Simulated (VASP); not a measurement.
## ZnSe (F-43m) under a change of volume

How do the elastic response and the band edges of ZnSe follow a change of volume?

Calculated with VASP 6.6.1; LDA; plane waves and PAW (Zn, Se), in the first sound run; inputs show where later runs differ.

Report form: the programs' logs are mostly left out.

## (1) Starting point

Symmetry: F-43m, No. 216, cubic system. The conventional cell has a = 5.668 Å, b = 5.668 Å, c = 5.668 Å, α = 90.00°, β = 90.00°, γ = 90.00°. Nearest to Zn lie 4 Se at 2.45 Å. Nearest to Se lie 4 Zn at 2.45 Å. Farther neighbours and most contacts between anions are not listed.

## (2) Relax the crystal, LDA

The series starts from the cell that this level prefers, so that zero strain is near zero stress.

This step took 2 runs in a row; the last is shown.

Level: LDA; plane waves and PAW (Zn, Se).

INCAR

```
SYSTEM = ZnSe
PREC = Accurate
ENCUT = 450
EDIFF = 1E-07
NELM = 120
ISMEAR = 0
SIGMA = 0.02
LREAL = .FALSE.
ALGO = Normal
GGA = CA
NBANDS = 15
LASPH = .TRUE.
LORBIT = 11
LWAVE = .FALSE.
LCHARG = .FALSE.
KPAR = 16
IBRION = 2
NSW = 40
ISIF = 3
EDIFFG = -0.005
POTIM = 0.4
```

POSCAR

```
ZnSe
1.0
    0.0000000000      2.7878715481      2.7878715481
    2.7878715481      0.0000000000      2.7878715481
    2.7878715481      2.7878715481      0.0000000000
Zn Se
1 1
Direct
    0.0000000000      0.0000000000      0.0000000000
    0.2500000000      0.2500000000      0.2500000000
```

KPOINTS

```
Automatic mesh
0
Gamma
9 9 9
0 0 0
```

The projector-augmented-wave data sets are Zn and Se (LDA family, release 64).

Command:

```
$ mpirun -np 16 vasp_std
```

It took 9.8 s on 16 MPI ranks of AMD EPYC 7R43, shared host; peak memory 2.2 GiB.

Numbers from this step:

* energy(sigma→0) of the program: -7.3722 eV
* stress, compression positive: xx, yy, zz 0.00, 0.00, 0.00 GPa
* volume: 43.309 Å³
* ionic steps: 2

## (3) Relax at fixed volume, LDA

One member in full: the volume is scaled by 1.06, and the cell is held.

Level: LDA; plane waves and PAW (Zn, Se).

Edit INCAR of step 2 so:

```diff
@@ -15,7 +15,8 @@
 LCHARG = .FALSE.
-KPAR = 16
+KPAR = 4
 IBRION = 2
 NSW = 40
-ISIF = 3
-EDIFFG = -0.005
+ISIF = 2
+EDIFFG = -0.004
 POTIM = 0.4
+MAXMIX = 40
```

POSCAR

```
ZnSe
1.0
    0.0000000000      2.8419708868      2.8419708868
    2.8419708868      0.0000000000      2.8419708868
    2.8419708868      2.8419708868      0.0000000000
Zn Se
1 1
Direct
    0.0000000000      0.0000000000      0.0000000000
    0.2500000000      0.2500000000      0.2500000000
```

KPOINTS is that of step 2.

Command:

```
$ mpirun -np 4 vasp_std
```

Run time: 13 s. Hardware: 4 MPI ranks; peak memory 0.46 GiB.

Numbers from this step:

| Item | Value |
| --- | --- |
| energy(sigma→0) of the program | -7.3424 eV |
| stress, compression positive | xx, yy, zz -3.66, -3.66, -3.66 GPa |
| ionic steps | 1 |

## (4) Band edges, TB-mBJ with spin-orbit coupling

Short lines in KPOINTS_OPT sample the zone centre, for masses, and the other valleys.

Level: TB-mBJ, spin-orbit coupling; plane waves and PAW (Zn, Se).

TB-mBJ has no energy functional, so the total energy, stress and pressure in this output mean nothing.

INCAR

```
SYSTEM = ZnSe
PREC = Accurate
ENCUT = 450
EDIFF = 1E-06
NELM = 150
ISMEAR = 0
SIGMA = 0.02
LREAL = .FALSE.
ALGO = Normal
METAGGA = MBJ
LASPH = .TRUE.
LNONCOLLINEAR = .TRUE.
MAGMOM = 0 0 0 0 0 0
NBANDS = 28
GGA_COMPAT = .FALSE.
LSORBIT = .TRUE.
LWAVE = .FALSE.
LCHARG = .FALSE.
KPAR = 4
```

POSCAR is that of step 3.

KPOINTS

```
Automatic mesh
0
Gamma
7 7 7
0 0 0
```

KPOINTS_OPT

```
Line mode
6
Line-mode
Reciprocal
  0.00000000   0.00000000   0.00000000
  0.02261569   0.02261569  -0.00000000

  0.00000000   0.00000000   0.00000000
 -0.00000000  -0.02261569  -0.02261569

  0.31000000   0.31000000   0.00000000
  0.50000000   0.50000000   0.00000000

  0.00000000   0.31000000   0.31000000
  0.00000000   0.50000000   0.50000000

  0.45000000   0.45000000   0.45000000
  0.50000000   0.50000000   0.50000000

  0.45000000   0.00000000   0.00000000
  0.50000000   0.00000000   0.00000000

  0.42500000   0.42500000   0.00000000
  0.42500000   0.44761569   0.02261569

  0.50000000   0.50000000   0.50000000
  0.48400830   0.51599170   0.50000000
```

Command:

```
$ mpirun -np 4 vasp_ncl
```

It took 2.5 min on 4 MPI ranks; peak memory 1.1 GiB.

## (5) Band edges, r2SCAN

Level: r2SCAN; plane waves and PAW (Zn, Se).

INCAR

```
SYSTEM = ZnSe
PREC = Accurate
ENCUT = 450
EDIFF = 1E-06
NELM = 100
ISMEAR = 0
SIGMA = 0.02
LREAL = .FALSE.
ALGO = Normal
METAGGA = R2SCAN
LASPH = .TRUE.
NBANDS = 14
LWAVE = .FALSE.
LCHARG = .FALSE.
KPAR = 4
```

POSCAR is that of step 4.

KPOINTS is that of step 4.

KPOINTS_OPT is that of step 4.

Command:

```
$ mpirun -np 4 vasp_std
```

Wall time 47 s (4 MPI ranks); peak memory 0.5 GiB.

This run gave:

- energy(sigma→0) of the program: -291.3778 eV
- stress, compression positive: xx, yy, zz -0.75, -0.75, -0.75 GPa

The run ends at a pressure of -0.75 GPa.

## (6) Band edges, HSE06

Level: HSE06; plane waves and PAW (Zn, Se).

Edit INCAR of step 5 so:

```diff
@@ -9,5 +9,9 @@
 ALGO = Normal
-METAGGA = R2SCAN
+LHFCALC = .TRUE.
+AEXX = 0.25
+GGA = PE
+HFSCREEN = 0.2
 LASPH = .TRUE.
 NBANDS = 14
+PRECFOCK = Fast
 LWAVE = .FALSE.
```

POSCAR is that of step 5.

KPOINTS

```
Automatic mesh
0
Gamma
5 5 5
0 0 0
```

KPOINTS_OPT is that of step 5.

Command:

```
$ mpirun -np 4 vasp_std
```

Run time: 14 min. Hardware: 4 MPI ranks; peak memory 0.93 GiB; 56 min of CPU time.

This run gave:

```
energy(sigma→0) of the program : -7.4460 eV
```

## (7) The table

Hybrid runs start from orbitals of a short LDA run, not shown.

Runs beyond LDA use the data sets made with LDA; this shifts their levels slightly, and their total energies have another zero (at TB-mBJ, which has no energy functional, they mean nothing).

The other members went through these steps as far as the tables show, with the same cutoff and, step by step, the same mesh; 48 runs are not shown. The session took 13 core hours (wall time by ranks) on a shared machine.

The dielectric columns come from linear-response runs at LDA, run where the gap exceeds a picked 1.2 eV, on a mesh of 10×10×10.

```tsv
volume over the relaxed volume	volume (Å³/atom)	pressure (GPa)	energy above the unstrained row (meV/atom)	gap on the mesh, LDA (eV)	ε∞ (mean)	static ε (mean)	largest Born charge, mean of the diagonal (e)	lowest optical mode (cm⁻¹)	highest mode without LO–TO splitting (cm⁻¹)
0.940	20.355	5.120	20.404	1.541	7.448	9.503	1.883	241.400	241.400
0.955	20.680	3.678	11.308	1.472	7.495	9.672	1.909	235.974	235.974
0.970	21.005	2.349	5.015	1.404	7.550	9.855	1.934	230.571	230.571
0.985	21.330	1.127	1.324	1.338	7.613	10.083	1.959	223.795	223.795
1	21.655	0.004	0.000	1.274	7.685	10.309	1.984	218.218	218.218
1.015	21.980	-1.030	0.861	1.211	7.767	10.538	2.008	213.407	213.407
1.030	22.304	-1.983	3.749	1.151					
1.045	22.629	-2.858	8.461	1.091					
1.060	22.954	-3.663	14.893	1.034
```

A blank entry does not apply, was not run or did not finish.

A cubic of the pressure in ln(V/V₀) through all rows has the slope −B at V₀: B = 72 GPa, and its curvature gives B′ = 4.6.

Band edges at TB-mBJ with spin-orbit coupling, counted from the valence-band top at Γ, spin-orbit pairs averaged:

```tsv
volume over the relaxed volume	gap (eV)	conduction band at Γ (eV)	Δ or X valley along z (eV)	lowest conduction level at L, [111] (eV)	second valence level below the top (eV)	third valence level below the top (eV)
0.940	3.077	3.077	3.514	3.785	0.000	0.359
0.955	3.017	3.017	3.566	3.768	0.000	0.359
0.970	2.959	2.959	3.617	3.752	0.000	0.358
0.985	2.903	2.903	3.666	3.735	0.000	0.357
1	2.847	2.847	3.712	3.716	0.000	0.357
1.015	2.793	2.793	3.756	3.699	0.000	0.356
1.030	2.737	2.737	3.796	3.680	0.000	0.355
1.045	2.682	2.682	3.833	3.660	0.000	0.355
1.060	2.627	2.627	3.867	3.639	0.000	0.354
```

Conduction masses, in electron masses (the axis is [001]):

```tsv
volume over the relaxed volume	conduction mass at Γ, along the strain axis or the normal of the plane
0.940	0.192
0.955	0.192
0.970	0.189
0.985	0.189
1	0.189
1.015	0.188
1.030	0.188
1.045	0.188
1.060	0.187
```

Band edges at r2SCAN, counted from the valence-band top at Γ:

```tsv
volume over the relaxed volume	gap (eV)	conduction band at Γ (eV)	Δ or X valley along z (eV)	lowest conduction level at L, [111] (eV)	second valence level below the top (eV)	third valence level below the top (eV)
0.940	2.371	2.371	3.074	3.266	0.000	0.000
0.955	2.297	2.297	3.115	3.237	0.000	0.000
0.970	2.225	2.225	3.156	3.209	0.000	0.000
0.985	2.155	2.155	3.194	3.182	0.000	0.000
1	2.086	2.086	3.231	3.154	0.000	0.000
1.015	2.019	2.019	3.267	3.126	0.000	0.000
1.030	1.954	1.954	3.300	3.098	0.000	0.000
1.045	1.890	1.890	3.333	3.070	0.000	0.000
1.060	1.828	1.828	3.364	3.042	0.000	0.000
```

Conduction masses, in electron masses (the axis is [001]):

```tsv
volume over the relaxed volume	conduction mass at Γ, along the strain axis or the normal of the plane
0.940	0.140
0.955	0.138
0.970	0.136
0.985	0.133
1	0.131
1.015	0.129
1.030	0.126
1.045	0.124
1.060	0.122
```

Band edges at HSE06, counted from the valence-band top at Γ, with one row partly withheld:

```tsv
volume over the relaxed volume	gap (eV)	conduction band at Γ (eV)	Δ or X valley along z (eV)	lowest conduction level at L, [111] (eV)	second valence level below the top (eV)	third valence level below the top (eV)
0.940	2.949	2.950	3.610	3.899	0.000	0.000
0.955	2.874	2.874	3.652	3.869	0.000	0.000
0.970	2.800	2.800	3.692	3.839	0.000	0.000
0.985	2.727	2.727	3.731	3.808	0.000	0.000
1	?	?	3.768	3.778	0.000	0.000
1.015	2.587	2.587	3.804	3.748	0.000	0.000
1.030	2.519	2.519	3.838	3.718	0.000	0.000
1.045	2.453	2.453	3.870	3.688	0.000	0.000
1.060	2.388	2.388	3.901	3.658	0.000	0.000
```

Conduction masses, in electron masses (the axis is [001]):

```tsv
volume over the relaxed volume	conduction mass at Γ, along the strain axis or the normal of the plane
0.940	0.146
0.955	0.144
0.970	0.142
0.985	0.140
1	0.138
1.015	0.136
1.030	0.134
1.045	0.133
1.060	0.131
```

## (8) Working out the slope

The quantity to fit is the conduction level at Γ above the mean of the three top valence levels at HSE06: 2.950, 2.874, 2.800, 2.727, 2.587, 2.519, 2.453, 2.388 eV in the rows shown.

Fitting a parabola to the 8 known rows (u: logarithm of the volume ratio) gives E = 1.075 u² − 4.670 u + 2.656 in eV; the residuals are 4.9e-5 eV r.m.s.

At u = 0 this predicts 2.6565 eV.

## (9) Checking the prediction

The calculation gives 2.6565 eV, so the prediction is right to the last digit shown.

## (10) Summary of results

| Quantity | Value |
| --- | --- |
| bulk modulus | 72 GPa |
| gap of the unstrained cell, TB-mBJ with spin-orbit coupling | 2.85 eV |
| gap of the unstrained cell, r2SCAN | 2.09 eV |
| dE/d ln V of the conduction level at Γ above the mean of the three top valence levels, HSE06 | -4.67 eV |
| error of the predicted row | 0.0 meV |

In words: The electronic dielectric constant goes from 7.45 at 0.94 to 7.77 at 1.01 of the relaxed volume; d ln / d ln V = 0.55. The static dielectric constant goes from 9.50 at 0.94 to 10.5 at 1.01 of the relaxed volume; d ln / d ln V = 1.36. The highest mode without LO–TO splitting (cm⁻¹) goes from 241 at 0.94 to 213 at 1.01 of the relaxed volume; d ln / d ln V = -1.64, a Grüneisen parameter of 1.64. At TB-mBJ with spin-orbit coupling the lowest conduction valley is Γ throughout, and the gap runs between 2.63 and 3.08 eV. At r2SCAN the lowest conduction valley is Γ throughout, and the gap runs between 1.83 and 2.37 eV. At HSE06 the lowest conduction valley is Γ throughout, and the gap runs between 2.39 and 2.95 eV. Hole masses are left out throughout, since the top bands are degenerate or cross in many series; of conduction masses, those of the Γ, L and (for Si and Ge under (001) strain) Δ valleys are kept where they change by under an eighth between rows. TB-mBJ is a potential fitted for gaps; it has no energy functional, so its total energies and forces mean nothing, and its bands tend to come out too narrow. r2SCAN opens gaps somewhat over GGA but leaves them below measured values as a rule. HSE06 ran on a coarser mesh than the semilocal levels. Spin-orbit coupling is left out at r2SCAN and HSE06, so the valence splittings there lack it. Δ or X levels are the lowest on their line, refined by a parabola unless they lie at X; the gap is read from all points sampled and can differ from the lowest valley by some meV, or by tens of meV where strain moves the valence top off Γ. Temperature, zero-point motion and excitons are left out.

## Going back: too coarse a k mesh for the dielectric tensor

The dielectric tensor of the phonon run of ZnSe at LDA with 21.98 Å³ of cell an atom comes from a 10×10×10 mesh. It converges far more slowly with the k mesh than the energy does, because the transitions with the least energy weigh most and often lie in a small part of the zone. VASP doesn't warn of that, so only denser meshes can show it.

The rerun has a denser mesh (without the modes, to save time). Changes to INCAR:

```diff
-KPAR = 4
+KPAR = 16
-IBRION = 8
-NSW = 1
```

KPOINTS:

```
Automatic mesh
0
Gamma
20 20 20
0 0 0
```

KPAR shares the k points among the ranks. Before and after:

| run | k mesh | ε∞ xx | Born charge xx of the first Zn (e) | Born charge xx of the first Se (e) | wall time |
| --- | --- | --- | --- | --- | --- |
| first run | 10×10×10 | 7.767 | 2.008 | -2.008 | 6.1 min |
| the same again | 10×10×10 | 7.767 | 2.008 | -2.008 | 73 s |
| test | 15×15×15 | 7.516 | 1.996 | -1.996 | 1.7 min |
| rerun | 20×20×20 | 7.483 | 1.995 | -1.995 | 3.7 min |

The last two rows agree within 0.033 in ε∞ and 0.001 e, so these results are converged in this setting to about that. The first run was on 4 MPI ranks of AMD EPYC 7R43 (Zen 3), shared host. The new runs used another build of VASP 6.6.1, on 16 MPI ranks of AMD EPYC (Zen 3) in a virtual machine, shared host.

The same test was made on these other runs of the study:

| run | quantity | first | rerun | wall time, on various hosts |
| --- | --- | --- | --- | --- |
| LDA phonon run, first cell vector 3.861 Å, rerun on 20×20×20 | ε∞ xx | 7.448 | 7.292 | 6.1 min (4 ranks) → 4.1 min (16 ranks) |
|  | Born charge xx of the first Zn (e) | 1.883 | 1.874 |  |
| LDA phonon run, first cell vector 3.882 Å, rerun on 20×20×20 | ε∞ xx | 7.495 | 7.321 | 5.6 min (4 ranks) → 9.7 min (8 ranks) |
|  | Born charge xx of the first Zn (e) | 1.909 | 1.899 |  |
| LDA phonon run, first cell vector 3.902 Å, rerun on 20×20×20 | ε∞ xx | 7.550 | 7.355 | 5.8 min (4 ranks) → 2.8 min (16 ranks) |
|  | Born charge xx of the first Zn (e) | 1.934 | 1.924 |  |
| LDA phonon run, first cell vector 3.922 Å, rerun on 20×20×20 | ε∞ xx | 7.613 | 7.393 | 6.1 min (4 ranks) → 2.7 min (16 ranks) |
|  | Born charge xx of the first Zn (e) | 1.959 | 1.948 |  |
| LDA phonon run, first cell vector 3.942 Å, rerun on 20×20×20 | ε∞ xx | 7.685 | 7.436 | 6.7 min (4 ranks) → 4.3 min (16 ranks) |
|  | Born charge xx of the first Zn (e) | 1.984 | 1.972 |  |

ε∞ xx goes from 7.767 to 7.483 (-3.7 %). The new values replace the first ones. Whatever else rests on the first run is still printed as it gave it, and may be off too.

[Lines on the potential files, build, host, timing and source positions are cut from VASP's logs without a mark.]

[Logs are printed without paths, hosts, clocks, repeated set-up lines and the standing remarks that a program may print on its own settings, such as how far it seeks lower states.]

[Hosts, paths, dates, database ids (printed as entryN), source tags and the programs' standing remarks are cut or masked in the printed files.]

[In band tables of VASP the shares of atoms and orbitals are scaled to a sum of 1 inside the atoms' spheres.]
